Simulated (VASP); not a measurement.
Runs of VASP 6.6.1 on GaAs. The cell holds a slab with vacuum, 16 atoms: a = 5.654 Å, b = 3.998 Å, c = 29.992 Å, α = 90.00°, β = 90.00°, γ = 90.00°. 

```tsv
cell	vacuum (Å)	gap on the mesh (eV)	largest force (eV/Å)
Pmn2_1, 42.37 Å³/atom	-	0.35	1.62
Pmn2_1, 33.89 Å³/atom	10	0.35	1.62
Pmn2_1, 26.83 Å³/atom	5	0.28	(a)
Pmn2_1, 50.84 Å³/atom	22	0.35	1.62
```

Alike in all rows: task work function; level PBEsol; potentials or basis VASP PAW PBE potentials, release 64 (Ga_d, As); no spin polarisation; k mesh 4 × 6 × 1; cutoff (eV) 520; smearing gaussian 0.05 eV.

**Question.** Fill in the values left out.

**Answer.** (a) 1.58.

Caveats: the PAW data sets were made with another functional, which shifts forces and pressure a little.

A k mesh can miss the band edges, and the runs leave out spin-orbit coupling on As, Ga.

Time and hardware: 4 timed runs behind this took 4.9 to 12 min of wall time each, on 8 MPI ranks of Intel Xeon Platinum 8375C (Ice Lake). Launch command: `mpirun -np 8 vasp_std > vasp.out`. The hosts were shared with other jobs.

Follow-up:

The output of one of the VASP runs behind these results (GaAs, PBEsol, 4×6×1 mesh) holds a warning:

```
The minimum charge density times volume of the cell along the axis
of the dipole correction is larger 1E-1, which could mean that your
workfunction is not accurate as there is no field free region in
your cell. Please consider either increasing the size of your cell
along the dipole correction (vacuum dimension) or perhaps
increasing the precision of your calculation.
```

The vacuum is too thin. The density hasn't died away where the dipole correction puts its step in the potential, so the correction isn't reliable.

The run was repeated with 8 Å more vacuum around the slab, and nothing else changed.

The warning no longer appears.

|  | first run | second run |
| --- | --- | --- |
| gap on the k mesh (eV) | 0.28 | 0.35 |
| largest force on an atom (eV/Å) | 1.582 | 1.621 |

With the change the gap rises by 0.07 eV and the largest force rises by 0.039 eV/Å. As far as this setting goes, the second run's values are the better ones. The other settings are as before, and weren't tested. A separate warning, that VASP found no points to average the vacuum level over, does appear in the second run's output, so the level should be checked against the potential. The second run is a new one, and none of those above.

Both runs used VASP 6.6.1, the later one in a build with local bug fixes that don't change this comparison. The second took 19 min on one core of an Intel Xeon 6975P-C, on a shared host.
